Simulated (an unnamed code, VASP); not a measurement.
# Cross-check of TiSe2 between VASP and the unnamed code, part 3 of 3

Wanted: the spread between two codes on one cell, functional and k mesh. The cell is taken from a series of runs on this material, whose earlier steps may have relaxed, scaled, displaced or heated it; both programs get it as it stands.

VASP 6.6.1 and the unnamed code.

So far: VASP: zone-centre phonons, PBE, pair 1; the unnamed code: zone-centre phonons, PBE, pair 1; Comparison; VASP: zone-centre phonons, PBE, pair 2; the unnamed code: zone-centre phonons, PBE, pair 2; Side by side.

**8. VASP: zone-centre phonons, PBE, pair 3**

Level of this step: PBE, no spin polarisation; plane waves and PAW (Ti_sv, Se) (VASP).

Second derivatives magnify differences that forces hide, and they need a tight electronic threshold.

File INCAR:

```
SYSTEM = TiSe2
PREC = Accurate
ENCUT = 500
EDIFF = 1E-08
NELM = 120
ISMEAR = 0
SIGMA = 0.01
LREAL = .FALSE.
ALGO = Normal
GGA = PE
NBANDS = 18
LASPH = .TRUE.
LORBIT = 11
LWAVE = .FALSE.
LCHARG = .FALSE.
ISIF = 2
LDIPOL = .TRUE.
IDIPOL = 3
DIPOL = 0.5 0.5 0.328
LVHAR = .TRUE.
IBRION = 8
GGA_COMPAT = .FALSE.
EFERMI = MIDGAP
NELMDL = -8
KPAR = 2
```

File POSCAR:

```
TiSe2
1.0
    3.5634389776      0.0000000000      0.0000000000
   -1.7817194888      3.0255183131      0.0000000000
    0.0000000000      0.0000000000     30.4600000000
Ti Se
1 2
Direct
    0.3323195232      0.6646390465      0.3282994091
    0.6671735717      0.3343471434      0.3811624827
    0.6671735717      0.3343471434      0.2754363355
```

File KPOINTS:

```
Automatic mesh
0
Gamma
9 9 1
0 0 0
```

Potentials, in the order of the species: Ti_sv and Se (PBE family, release 64).

Command:

```console
> mpirun -np 2 vasp_std
```

Numbers of over 12 decimals in the logs are rounded to 6 here.

Log:

```text
[... set-up lines as in an earlier step ...]
 entering main loop
       N       E                     dE             d eps       ncg     rms          rms(c)
DAV:   1     0.166419814561E+03    0.16642E+03   -0.10349E+04  1100   0.964E+02
DAV:   2     0.457843459807E+01   -0.16184E+03   -0.15731E+03  1218   0.229E+02
DAV:   3    -0.199092794516E+02   -0.24488E+02   -0.24416E+02  1590   0.833E+01
DAV:   4    -0.209404748513E+02   -0.10312E+01   -0.10281E+01  1258   0.168E+01
[...]
DAV:  29    -0.178336299465E+02   -0.51550E-07    0.49867E-10   622   0.194E-04    0.419E-05
DAV:  30    -0.178336300007E+02   -0.54219E-07    0.80430E-10   632   0.101E-04    0.246E-05
DAV:  31    -0.178336300087E+02   -0.79690E-08    0.11575E-09   558   0.655E-05
   1 F= -.17833630E+02 E0= -.17833630E+02  d E =0.000000E+00
 Linear response reoptimize wavefunctions to high precision
DAV:   1    -0.178336300113E+02   -0.25780E-08    0.12230E-09   620   0.277E-05
DAV:   2    -0.178336300113E+02   -0.54570E-10    0.12502E-09   550   0.119E-05
[...]
RMM:  15    -0.760685663202E-01    0.42744E-07    0.13134E-07  2340   0.679E-05    0.547E-06
RMM:  16    -0.760685868388E-01   -0.20519E-07   -0.14303E-08  2302   0.405E-05    0.245E-06
RMM:  17    -0.760685898538E-01   -0.30150E-08    0.42226E-08  2346   0.233E-05    0.179E-06
 first order change of Fermi-energy  -0.21930E+00
 force on displaced ion       2 direction 2 :   0.000  -2.123  -0.167
 Linear response progress:
  Degree of freedom:   6/  6
       N       E                     dE             d eps       ncg     rms          rms(c)
RMM:   1    -0.157340025270E+00   -0.15734E+00   -0.17858E-01  1970   0.246E+00
RMM:   2    -0.118938479487E+00    0.38402E-01   -0.20712E-02  1767   0.637E-01    0.225E-01
RMM:   3    -0.115944765667E+00    0.29937E-02   -0.13787E-02  1789   0.441E-01    0.203E-01
RMM:   4    -0.113984822757E+00    0.19599E-02   -0.16934E-03  1733   0.251E-01    0.661E-02
[...]
RMM:  25    -0.114479488540E+00   -0.58853E-07   -0.10233E-08  1904   0.381E-06    0.715E-07
RMM:  26    -0.114479502239E+00   -0.13698E-07   -0.49408E-09  1678   0.209E-06    0.318E-07
RMM:  27    -0.114479509810E+00   -0.75714E-08   -0.23912E-09  1453   0.153E-06    0.928E-08
 first order change of Fermi-energy   0.42587E-01
 force on displaced ion       2 direction 3 :  -0.000  -0.133  -4.754
 Linear response finished
```

From OUTCAR (step 8):

```text
  Total       -0.9248374     -0.2932054      0.0577527      0.0000000      0.0000000      0.0000000
  in kB       -4.5120815     -1.4304858      0.2817631      0.0000000      0.0000000      0.0000000
  external PRESSURE =      -1.8869347 kB  Pullay stress =       0.0000000 kB

 POSITION                                       TOTAL-FORCE (eV/Angst)
 -----------------------------------------------------------------------------------
     -0.00000      2.01088     10.00000        -0.000000     -0.001499      0.000000
      1.78172      1.01157     11.61021         0.000000      0.000749      0.021785
      1.78172      1.01157      8.38979         0.000000      0.000749     -0.021785
 -----------------------------------------------------------------------------------
    total drift:                                0.000001     -0.000224      0.000010

[... 1 part as in an earlier step ...]

[... 1 further part left out ...]
```

**9. The unnamed code: zone-centre phonons, PBE, pair 3**

The same cell, functional and mesh now go to the unnamed code, which takes its cutoff from its data sets.

The cell is taken from a series of runs on this material, whose earlier steps may have relaxed, scaled, displaced or heated it; both programs get it as it stands.

File input.yaml:

```yaml
crystal:
  lattice:
    - [3.5634389776, 0.0, 0.0]
    - [-1.7817194888, 3.0255183131, 0.0]
    - [0.0, 0.0, 30.46]
  atoms:
    - { symbol: Ti, position: [0.3323195232, 0.6646390465, 0.3282994091] }
    - { symbol: Se, position: [0.6671735717, 0.3343471434, 0.3811624827] }
    - { symbol: Se, position: [0.6671735717, 0.3343471434, 0.2754363355] }
  periodic: [true, true, false]
kpoints:
  mp_grid: { grid: [9, 9, 1] }
hamiltonian:
  xc: pbe
  pseudopotentials: { kind: paw, paw: { folder: soft_1 } }
scf:
  occupations: { method: fixed }
output:
  eigenvalues: true
phonons:
  method: dfpt
```

Command:

```console
> dft run input.yaml --threads 4 --pin off --max-ram 16384MiB --backend cpu --events-out ev --progress --plain --runs-dir out
```

Log:

```text
[...]
Crystal: 3 atoms, lattice volume = 328.397 Å³
Basis set: ecut = 420 eV, 6363 PW (Γ), exchange–correlation on 48×48×432 points (8 copies of the dense FFT grid, shifted against one another)
Bands: 27, of which v1, the nominal top of the filled ones, is band 22 counted from 1 (21 counted from 0)
Symmetry: 4 space group operations
[...]
k-point 2: bands = [... 18 lower, -7.7250, -6.9745, -6.9725, -6.3868, -5.1645, -3.5702, -3.5295, -3.4452, ... 1 higher]
  k-point 24: bands = [... 18 lower, -8.8180, -7.8031, -7.7029, -6.4773, -5.3495, -3.8516, -3.6632, -3.1756, ... 1 higher]
[...]
ASR residual: 7.179e-5 → 0.000e0 eV/Å²; symmetrization residual: 7.014e-6 eV/Å²
[...]
ASR residual per site (eV/Å²): 7.18e-5 4.69e-5 4.54e-5
  Γ frequencies (cm⁻¹): 0.00 0.00 0.00 54.12 59.95 210.14 222.96 227.23 287.13
[...]
[key lines of the parts left out:]
SCF converged after 12 iterations
Free energy (F): -13440.844624 eV
Fermi energy:    -6.199588 eV
```

It took 74 s on 4 threads of Arm Neoverse V1, shared host; peak memory 1.2 GiB.

**10. Differences**

What differs besides the data sets and the points named for the pairs above, as far as they apply: the data sets hold 44 valence electrons in the unnamed code (on its PAW soft_1 files) and 24 in VASP. Total energies have different zeros and are not compared.

The two programs side by side:

```tsv
quantity	unnamed code	VASP	difference
frequency 1 of the sorted lists (cm⁻¹)	0.0	-136.3	+136.3
```

That frequency is where the two lists differ most. Here are all the zone-centre modes by rising frequency (cm⁻¹; imaginary ones negative). Three are rigid translations and should lie at zero:

```tsv
program	modes
unnamed code	0.0, 0.0, 0.0, 54.1, 60.0, 210.1, 223.0, 227.2, 287.1
VASP	-136.3, 0.0, 0.0, 54.8, 60.3, 210.8, 224.0, 228.1, 417.0
```

Not compared: the zone-centre modes one by one (VASP has an acoustic mode far from zero). Where the cell holds vacuum, a pressure given here is an average over it and none of the material.

**11. Results**

```
difference in frequency 1 of the sorted lists (zone-centre phonons, PBE, pair 1) : 136 cm⁻¹
difference in frequency 1 of the sorted lists (zone-centre phonons, PBE, pair 2) : 136 cm⁻¹
difference in frequency 1 of the sorted lists (zone-centre phonons, PBE, pair 3) : 136 cm⁻¹
```

What this shows: The difference in frequency 1 of the sorted lists is 136 cm⁻¹ (zone-centre phonons, PBE, pair 1). The data sets hold unlike numbers of valence electrons (44 in the unnamed code and 24 in VASP), so part of the differences may come from the potentials. What causes the difference of the zone-centre phonons, PBE, pair 1 pair stays open here. What causes the difference of the zone-centre phonons, PBE, pair 2 pair stays open here. What causes the difference of the zone-centre phonons, PBE, pair 3 pair stays open here. How closely two codes agree says nothing of how well the functional describes the real material.

**Going back: the dipole correction in a response run**

Steps 2 and 5, named below, aren't in this part.

The input of VASP's phonon run in step 2 combines linear response (IBRION = 8) with the dipole correction (LDIPOL). VASP doesn't warn of that, but in this version the combination can spoil the modes that move atoms along the normal. The modes show it: a free slab can be moved in any direction at no cost, so three of them must be zero, yet only two lie within 10 cm⁻¹ of zero.

The rerun leaves the dipole correction out. Changes to INCAR:

```diff
-LDIPOL = .TRUE.
-IDIPOL = 3
-DIPOL = 0.5 0.5 0.328
-LVHAR = .TRUE.
-KPAR = 2
+KPAR = 8
```

KPAR shares the k points among the ranks. The runs side by side:

| run | LDIPOL |
| --- | --- |
| first run | on |
| rerun | off |
| finite displacements | on |

The modes in cm⁻¹, with imaginary ones negative and each column sorted, so that a row need not be the same vibration throughout:

| no. | first run | rerun | finite displacements |
| --- | --- | --- | --- |
| 1 | -136.4 | -0.1 | -0.1 |
| 2 | -0.1 | -0.1 | 0.0 |
| 3 | -0.1 | 0.0 | 0.0 |
| 4 | 59.6 | 59.6 | 59.5 |
| 5 | 62.2 | 62.2 | 62.1 |
| 6 | 211.8 | 211.6 | 211.6 |
| 7 | 224.4 | 224.3 | 224.5 |
| 8 | 227.7 | 227.5 | 227.6 |
| 9 | 420.9 | 292.7 | 292.3 |

Finite displacements (IBRION = 6) are an independent check, and do work with the dipole correction. Row by row, the rerun and that check differ by at most 0.5 cm⁻¹. Differences are taken before rounding. The first run was on 2 MPI ranks of Intel Xeon 6975P-C (Granite Rapids), shared host. The new runs used another build of VASP 6.6.1, on 8 MPI ranks of AMD EPYC (Zen 4) in a virtual machine, shared host.

Other runs of this study shared this setting, and were rerun too (modes are numbered from the lowest):

| run | quantity | first | rerun |
| --- | --- | --- | --- |
| PBE phonon run, first cell vector 3.529 Å (step 5) | mode 1 (cm⁻¹) | -136.2 | -0.1 |
|  | mode 9 (cm⁻¹) | 417.0 | 288.4 |
| PBE phonon run, first cell vector 3.563 Å (step 8) | mode 1 (cm⁻¹) | -136.3 | -0.1 |
|  | mode 9 (cm⁻¹) | 417.0 | 288.3 |

Row by row, the first run and the rerun differ most at no. 1 (-136.4 against -0.1 cm⁻¹) and no. 9 (420.9 against 292.7 cm⁻¹). The new values replace the first ones. The other numbers above are still those of the first settings.

[Lines on the potential files, build, host, timing and source positions are cut from VASP's logs without a mark.]

[Logs are printed without paths, hosts, clocks, repeated set-up lines and the standing remarks that a program may print on its own settings, such as how far it seeks lower states.]

[Hosts, paths, dates, database ids (printed as entryN), source tags and the programs' standing remarks are cut or masked in the printed files.]

[VASP runs that did not converge can be left out without a line of their own.]
